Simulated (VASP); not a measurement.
# GaN (Fm-3m) in VASP: notebook, part 2 of 2

VASP 6.6.1. The steps go on from the part before.

## 4. Single point, PBEsol

File INCAR:

```
SYSTEM = GaN
PREC     = Accurate       ! precision mode
ENCUT    = 520            ! plane-wave cutoff, eV
EDIFF    = 1E-6           ! SCF threshold, eV
ISMEAR   = 0              ! smearing method
SIGMA    = 0.02           ! smearing width, eV
LREAL    = .False.        ! projectors in reciprocal space
LASPH    = .True.         ! aspherical terms in the spheres
NELM     = 80             ! most SCF steps
ALGO     = Normal         ! electronic algorithm
ISIF     = 2              ! what is computed and relaxed
LWAVE    = .False.        ! write WAVECAR
LCHARG   = .False.        ! write CHGCAR
GGA      = PS             ! functional
NBANDS   = 16             ! bands
```

File KPOINTS:

```
regular mesh
0
Gamma
  14 14 14
  0 0 0
```

File POSCAR:

```
GaN
1.0
    0.0000000000      2.1352350000      2.1352350000
    2.1352350000      0.0000000000      2.1352350000
    2.1352350000      2.1352350000      0.0000000000
Ga N
1 1
Direct
    0.0000000000      0.0000000000      0.0000000000
    0.5000000000      0.5000000000      0.5000000000
```

Potentials or basis: VASP PAW PBE potentials, release 64 (Ga_d, N).

The run is started by

```sh
$ cat potpaw_PBE.64/Ga_d/POTCAR potpaw_PBE.64/N/POTCAR > POTCAR
$ mpirun -np 1 vasp_std > vasp.out
```

OUTCAR:

```text
SYSTEM = GaN
   PREC = Accurate
   ENCUT = 520
   EDIFF = 1E-6
   ISMEAR = 0
   LREAL = .False.
   LASPH = .True.
   NELM = 80
   ISIF = 2
   GGA = PS

 ion  position               nearest neighbor table
   1  0.000  0.000  0.000-   2 2.14   2 2.14   2 2.14   2 2.14   2 2.14   2 2.14
   2  0.500  0.500  0.500-   1 2.14   1 2.14   1 2.14   1 2.14   1 2.14   1 2.14

  LATTYP: Found a face centered cubic cell.
 ALAT       =     4.2704700000

  Lattice vectors:

 A1 = (   0.0000000000,   2.1352350000,   2.1352350000)
 A2 = (   2.1352350000,   0.0000000000,   2.1352350000)
 A3 = (   2.1352350000,   2.1352350000,   0.0000000000)

Analysis of symmetry for initial positions (statically):
=====================================================================
 Subroutine PRICEL returns:
 Original cell was already a primitive cell.

 Routine SETGRP: Setting up the symmetry group for a
 face centered cubic supercell.

 Subroutine GETGRP returns: Found 48 space group operations
 (whereof 48 operations were pure point group operations)
 out of a pool of 48 trial point group operations.

The static configuration has the point symmetry O_h .

Analysis of symmetry for dynamics (positions and initial velocities):
=====================================================================
[... 164 lines left out ...]
 Fermi energy:         7.5751923424

 k-point     1 :       0.0000    0.0000    0.0000
  band No.  band energies     occupation
      1      -9.6198      2.00000
      2      -6.5531      2.00000
      3      -6.5531      2.00000
      4      -6.5531      2.00000
      5      -6.4641      2.00000
      6      -6.4641      2.00000
[... 433 lines left out ...]
      3      -6.5574      2.00000
      4      -6.5255      2.00000
      5      -6.3955      2.00000
      6      -6.3875      2.00000
[... 8 lines left out ...]
     15      26.6180      0.00000
     16      27.6953      0.00000

 [... further k-points ...]

------------------------ aborting loop because EDIFF is reached ----------------------------------------

  FORCE on cell =-STRESS in cart. coord.  units (eV):
  Direction    XX          YY          ZZ          XY          YZ          ZX
  --------------------------------------------------------------------------------------
  -------------------------------------------------------------------------------------
  Total       -0.8747601     -0.8747601     -0.8747601      0.0000000      0.0000000     -0.0000000
  in kB      -71.9834250    -71.9834250    -71.9834250      0.0000000      0.0000000     -0.0000000
  external PRESSURE =     -71.9834250 kB  Pullay stress =       0.0000000 kB

 VOLUME and BASIS-vectors are now :
 -----------------------------------------------------------------------------
  energy-cutoff  :      520.00
  volume of cell :       19.47
      direct lattice vectors                 reciprocal lattice vectors
     0.000000000  2.135235000  2.135235000    -0.234166263  0.234166263  0.234166263
     2.135235000  0.000000000  2.135235000     0.234166263 -0.234166263  0.234166263
     2.135235000  2.135235000  0.000000000     0.234166263  0.234166263 -0.234166263

 POSITION                                       TOTAL-FORCE (eV/Angst)
 -----------------------------------------------------------------------------------
      0.00000      0.00000      0.00000         0.000000      0.000000      0.000000
      2.13524      2.13524      2.13524        -0.000000     -0.000000     -0.000000
 -----------------------------------------------------------------------------------
    total drift:                                0.000000     -0.000000     -0.000000

  FREE ENERGIE OF THE ION-ELECTRON SYSTEM (eV)
  ---------------------------------------------------
  free  energy   TOTEN  =       -12.2454673744 eV

  energy  without entropy=      -12.2454673744  energy(sigma->0) =      -12.24546737
```

OSZICAR:

```text
N       E                     dE             d eps       ncg     rms          rms(c)
DAV:   1     0.738076628695E+02    0.73808E+02   -0.93054E+03  3840   0.212E+03
DAV:   2    -0.938197458609E+01   -0.83190E+02   -0.77206E+02  3880   0.320E+02
DAV:   3    -0.137924968119E+02   -0.44105E+01   -0.43965E+01  3880   0.635E+01
DAV:   4    -0.138314980648E+02   -0.39001E-01   -0.38999E-01  4128   0.624E+00
DAV:   5    -0.138319595289E+02   -0.46146E-03   -0.46146E-03  4024   0.617E-01    0.673E+00
DAV:   6    -0.122887019854E+02    0.15433E+01   -0.38382E+00  4896   0.385E+01    0.238E+00
DAV:   7    -0.122671865224E+02    0.21515E-01   -0.17305E-01  3928   0.448E+00    0.150E+00
DAV:   8    -0.122469556101E+02    0.20231E-01   -0.32338E-02  4000   0.176E+00    0.504E-01
DAV:   9    -0.122454768314E+02    0.14788E-02   -0.48609E-03  4024   0.127E+00    0.120E-01
DAV:  10    -0.122454729146E+02    0.39167E-05   -0.50775E-04  4024   0.227E-01    0.685E-02
DAV:  11    -0.122454671302E+02    0.57845E-05   -0.14964E-05  4104   0.415E-02    0.797E-03
DAV:  12    -0.122454673744E+02   -0.24429E-06   -0.71405E-07  2600   0.109E-02
   1 F= -.12245467E+02 E0= -.12245467E+02  d E =-.200870E-25
```

stdout:

```text
POSCAR found type information on POSCAR GaN
 POSCAR found :  2 types and       2 ions
 scaLAPACK will be used
 -----------------------------------------------------------------------------
|                                                                             |
|                                                                             |
|     You enforced a specific xc type in the INCAR file but a different [...] |
|     I HOPE YOU KNOW WHAT YOU ARE DOING!                                     |
|                                                                             |
 -----------------------------------------------------------------------------

 LDA part: xc-table for (Slater+PW92), standard interpolation
 POSCAR, INCAR and KPOINTS ok, starting setup
 FFT: planning ... GRIDC
 FFT: planning ... GRID_SOFT
 FFT: planning ... GRID
 WAVECAR not read
 entering main loop
```

Run time: 9.2 s. Hardware: 1 thread of Intel Xeon 6975P-C (Granite Rapids), shared host; peak memory 0.16 GiB.

What came out:

```
Free energy            : -12.2455 eV
Pressure               : -7.2 GPa
Band gap on the k mesh : 0.32 eV, indirect (least direct gap 2.37 eV)
```

Caveat: the PAW data sets were made with another functional, which shifts forces and pressure a little. A k mesh can miss the band edges.

## 5. Relaxation of cell and atoms, PBEsol

File INCAR:

```
SYSTEM = GaN
PREC     = Accurate       ! precision mode
ENCUT    = 580            ! plane-wave cutoff, eV
EDIFF    = 1E-7           ! SCF threshold, eV
ISMEAR   = 0              ! smearing method
SIGMA    = 0.02           ! smearing width, eV
LREAL    = .False.        ! projectors in reciprocal space
LASPH    = .True.         ! aspherical terms in the spheres
NELM     = 80             ! most SCF steps
ALGO     = Normal         ! electronic algorithm
ISIF     = 3              ! what is computed and relaxed
LWAVE    = .False.        ! write WAVECAR
LCHARG   = .False.        ! write CHGCAR
GGA      = PS             ! functional
IBRION   = 2              ! ionic algorithm
NSW      = 90             ! ionic steps
EDIFFG   = -0.005         ! ionic threshold
```

KPOINTS is that of step 4.

POSCAR is that of step 4.

Potentials or basis: VASP PAW PBE potentials, release 64 (Ga, N).

The run is started by

```sh
$ cat potpaw_PBE.64/Ga/POTCAR potpaw_PBE.64/N/POTCAR > POTCAR
$ mpirun -np 1 vasp_std > vasp.out
```

OUTCAR:

```text
SYSTEM = GaN
   PREC = Accurate
   ENCUT = 580
   EDIFF = 1E-7
   ISMEAR = 0
   LREAL = .False.
   LASPH = .True.
   NELM = 80
   ISIF = 3
   GGA = PS
   IBRION = 2
   NSW = 90
   EDIFFG = -0.005

 ion  position               nearest neighbor table
   1  0.000  0.000  0.000-   2 2.14   2 2.14   2 2.14   2 2.14   2 2.14   2 2.14
   2  0.500  0.500  0.500-   1 2.14   1 2.14   1 2.14   1 2.14   1 2.14   1 2.14

  LATTYP: Found a face centered cubic cell.
 ALAT       =     4.2704700000

  Lattice vectors:

 A1 = (   0.0000000000,   2.1352350000,   2.1352350000)
 A2 = (   2.1352350000,   0.0000000000,   2.1352350000)
 A3 = (   2.1352350000,   2.1352350000,   0.0000000000)

Analysis of symmetry for initial positions (statically):
=====================================================================
 Subroutine PRICEL returns:
 Original cell was already a primitive cell.

 Routine SETGRP: Setting up the symmetry group for a
 face centered cubic supercell.

 Subroutine GETGRP returns: Found 48 space group operations
 (whereof 48 operations were pure point group operations)
 out of a pool of 48 trial point group operations.

The static configuration has the point symmetry O_h .

Analysis of symmetry for dynamics (positions and initial velocities):
=====================================================================
 Subroutine PRICEL returns:
 Original cell was already a primitive cell.

 Routine SETGRP: Setting up the symmetry group for a
 face centered cubic supercell.

 Subroutine GETGRP returns: Found 48 space group operations
 (whereof 48 operations were pure point group operations)
 out of a pool of 48 trial point group operations.

The dynamic configuration has the point symmetry O_h .

 Subroutine INISYM returns: Found 48 space group operations
 (whereof 48 operations are pure point group operations),
 and found     1 'primitive' translations

----------------------------------------------------------------------------------------

                                     Primitive cell

  volume of cell :      19.4700

  direct lattice vectors                    reciprocal lattice vectors
     0.000000000  2.135235000  2.135235000    -0.234166263  0.234166263  0.234166263
     2.135235000  0.000000000  2.135235000     0.234166263 -0.234166263  0.234166263
     2.135235000  2.135235000  0.000000000     0.234166263  0.234166263 -0.234166263

  length of vectors
     3.019678296  3.019678296  3.019678296     0.405587864  0.405587864  0.405587864

  position of ions in fractional coordinates (direct lattice)
     0.000000000  0.000000000  0.000000000
     0.500000000  0.500000000  0.500000000

  ion indices of the primitive-cell ions
   primitive index   ion index
                 1           1
                 2           2

----------------------------------------------------------------------------------------

 KPOINTS: regular mesh

Automatic generation of k-mesh.
 Grid dimensions read from file:
 generate k-points for:   14   14   14

 Generating k-lattice:

  Cartesian coordinates                     Fractional coordinates (reciprocal lattice)
    -0.016726162  0.016726162  0.016726162     0.071428571  0.000000000  0.000000000
     0.016726162 -0.016726162  0.016726162     0.000000000  0.071428571  0.000000000
     0.016726162  0.016726162 -0.016726162     0.000000000  0.000000000  0.071428571

[... 48 lines left out ...]
   ISTART =      0    job   : 0-new  1-cont  2-samecut
   ICHARG =      2    charge: 1-file 2-atom 10-const
   ISPIN  =      1    spin polarized calculation?
   LNONCOLLINEAR =      F non collinear calculations
   LSORBIT =      F    spin-orbit coupling
   LASPH  =      T    aspherical Exc in radial PAW
   ENCUT  =  580.0 eV  42.63 Ry    6.53 a.u.   5.93  5.93  5.93*2*pi/ulx,y,z
   NELM   =     80;   NELMIN=  2; NELMDL= -5     # of ELM steps
   EDIFF  = 0.1E-06   stopping-criterion for ELM
   LREAL  =      F    real-space projection
   EDIFFG = -.5E-02   stopping-criterion for IOM
   NSW    =     90    number of steps for IOM
   IBRION =      2    ionic relax: 0-MD 1-quasi-New 2-CG
   NFREE  =      1    steps in history (QN), initial steepest desc. (CG)
   ISIF   =      3    stress and relaxation
   ISYM   =      2    0-nonsym 1-usesym 2-fastsym
   POTIM  = 0.5000    time-step for ionic-motion
   TEBEG  =    0.0;   TEEND  =   0.0 temperature during run
   PSTRESS=    0.0 pullay stress
   NELECT =       8.0000    total number of electrons
   NUPDOWN=      -1.0000    fix difference up-down
   EMIN   =  10.00;   EMAX   =-10.00  energy-range for DOS
   EFERMI =   0.00;   METHOD = LEGACY
   ISMEAR =     0;   SIGMA  =   0.02  broadening in eV -4-tet -1-fermi 0-gaus
   EFERMI_NEDOS =   21; number of points for ismear=-14 and -15
   IALGO  =     38    algorithm
   IMIX   =      4    mixing-type and parameters
     AMIX     =   0.40;   BMIX     =  1.00
     AMIX_MAG =   1.60;   BMIX_MAG =  1.00
  volume/ion in A,a.u.               =       9.74        65.70
  Fermi-wavevector in a.u.,A,eV,Ry     =   1.217071  2.299930 20.153781  1.481261
  Thomas-Fermi vector in A             =   2.352403
   LORBIT       =      0    0 simple, 1 ext, 2 COOP (PROOUT), +10 PAW based schemes
   GGA     = PS    functional components
   LHFCALC =     F    Hartree Fock is set to
   AEXX    =    0.0000 exact exchange contribution
   IVDW    =     0    specifies the selected vdW correction
   LEPSILON=     F    determine dielectric tensor
   LRPA    =     F    only Hartree local field effects (RPA)
 conjugate gradient relaxation of ions
 non-spin polarized calculation
 Gauss-broadening in eV      SIGMA  =   0.02
  energy-cutoff  :      580.00
  volume of cell :       19.47
 maximum number of plane-waves:       636
   NGX = 11   NGY = 11   NGZ = 11

--------------------------------------- Ionic step        1  -------------------------------------------

 number of electron       7.9999999 magnetization

 Free energy of the ion-electron system (eV)
  ---------------------------------------------------
  ext. energy  EPLUGINS =         0.00000000
  ---------------------------------------------------
  free energy    TOTEN  =       -12.36633799 eV

  energy without entropy =      -12.36633799  energy(sigma->0) =      -12.36633799

------------------------ aborting loop because EDIFF is reached ----------------------------------------

  FORCE on cell =-STRESS in cart. coord.  units (eV):
  Direction    XX          YY          ZZ          XY          YZ          ZX
  --------------------------------------------------------------------------------------
  -------------------------------------------------------------------------------------
  Total       -0.6731745     -0.6731745     -0.6731745     -0.0000000      0.0000000      0.0000000
  in kB      -55.3950831    -55.3950831    -55.3950831     -0.0000000      0.0000000      0.0000000
  external PRESSURE =     -55.3950831 kB  Pullay stress =       0.0000000 kB
[... 59 lines left out ...]
--------------------------------------- Ionic step        3  -------------------------------------------

 number of electron       7.9999999 magnetization

 Free energy of the ion-electron system (eV)
  ---------------------------------------------------
  ext. energy  EPLUGINS =         0.00000000
  ---------------------------------------------------
  free energy    TOTEN  =       -12.37424374 eV

  energy without entropy =      -12.37424374  energy(sigma->0) =      -12.37424374

 E-fermi :   5.0355     XC(G=0): -12.2192

 val. band max:        4.9029290772   @ k =  -0.2143   0.1429   0.0000
 cond. band min:       5.4617370668   @ k =   0.5000   0.5000   0.0000
 fundamental gap:      0.5588079896
 Fermi energy:         5.0354635944

 k-point     1 :       0.0000    0.0000    0.0000
  band No.  band energies     occupation
      1     -12.2947      2.00000
      2       4.4403      2.00000
      3       4.4403      2.00000
      4       4.4403      2.00000
      5       7.1156      0.00000
      6      19.2288      0.00000
      7      19.2288      0.00000
      8      19.2288      0.00000
[... 243 lines left out ...]
 k-point    24 :       0.2857    0.1429    0.0000
  band No.  band energies     occupation
      1     -10.8697      2.00000
      2       0.4276      2.00000
      3       3.6391      2.00000
      4       3.8813      2.00000
      5      10.3207      0.00000
      6      13.4421      0.00000
      7      14.9373      0.00000
      8      17.1696      0.00000

 [... further k-points ...]

------------------------ aborting loop because EDIFF is reached ----------------------------------------

  FORCE on cell =-STRESS in cart. coord.  units (eV):
  Direction    XX          YY          ZZ          XY          YZ          ZX
  --------------------------------------------------------------------------------------
  -------------------------------------------------------------------------------------
  Total       -0.0023523     -0.0023523     -0.0023523     -0.0000000      0.0000000     -0.0000000
  in kB       -0.1980897     -0.1980897     -0.1980897     -0.0000000      0.0000000     -0.0000000
  external PRESSURE =      -0.1980897 kB  Pullay stress =       0.0000000 kB
[... 17 lines left out ...]
  FREE ENERGIE OF THE ION-ELECTRON SYSTEM (eV)
  ---------------------------------------------------
  free  energy   TOTEN  =       -12.3742437404 eV

  energy  without entropy=      -12.3742437404  energy(sigma->0) =      -12.37424374

 reached required accuracy - stopping structural energy minimisation
```

Wall time 12 s (1 thread of Intel Xeon 6975P-C (Granite Rapids), shared host); peak memory 0.16 GiB.

What came out:

| Property | Result |
| --- | --- |
| Free energy | -12.3742 eV |
| Relaxed volume | 9.51 Å³/atom |
| Relaxed cell | a = 2.997 Å, b = 2.997 Å, c = 2.997 Å, α = 60.00°, β = 60.00°, γ = 60.00° |
| Space group after relaxing (to 0.05 Å) | Fm-3m (No. 225) |
| Energy gained by relaxing | 4.0 meV/atom |
| Ionic steps | 3 |
| Pressure after relaxing | 0.0 GPa |
| Band gap on the k mesh | 0.56 eV, indirect (least direct gap 2.68 eV) |

The path:
```tsv
step	energy change (eV)	largest force (eV/Å)	pressure (GPa)	volume (Å³)
1	0.0000	0.0000	-5.54	19.47
2	0.0025	0.0000	7.01	18.54
3	-0.0079	0.0000	-0.02	19.03
```

Final structure:
```
CELL_PARAMETERS angstrom
0.00000 2.11887 2.11887
2.11887 0.00000 2.11887
2.11887 2.11887 0.00000
ATOMIC_POSITIONS crystal
Ga 0.00000 0.00000 0.00000
N 0.50000 0.50000 0.50000
```

Levels at points of the mesh, in eV from the valence-band top:
| k point | band 2 | band 3 | band 4 | band 5 | band 6 | band 7 |
| --- | --- | --- | --- | --- | --- | --- |
| (0.00, 0.00, 0.00) | -0.46 | -0.46 | -0.46 | 2.21 | 14.33 | 14.33 |
| (0.50, 0.00, 0.00) | -8.48 | -0.20 | -0.20 | 4.59 | 9.00 | 9.00 |
| (0.50, 0.50, 0.00) | -7.11 | -3.01 | -3.01 | 0.56 | 7.70 | 11.83 |

Caveat: the PAW data sets were made with another functional, which shifts forces and pressure a little.

## 6. Summary

```tsv
task	potentials or basis	cell	k mesh	cutoff (eV)	mesh quality	gap on the mesh (eV)	pressure (GPa)	relaxed volume (Å³/atom)
relaxation of cell and atoms	VASP PAW PBE potentials, release 64 (Ga_d, N)	relaxed	6 × 6 × 6	600	coarse	0.52	0.0	9.40
single point	VASP PAW PBE potentials, release 64 (Ga_d, N)	as given	14 × 14 × 14	520	not flagged	0.32	-7.2	-
relaxation of cell and atoms	VASP PAW PBE potentials, release 64 (Ga, N)	relaxed	14 × 14 × 14	580	not flagged	0.56	0.0	9.51
```

Alike in all rows: level PBEsol; no spin polarisation; smearing gaussian 0.02 eV.

Caveats: some runs use coarse meshes; the PAW data sets were made with another functional, which shifts forces and pressure a little.

Absolute energies hang on the potentials; compare differences alone.
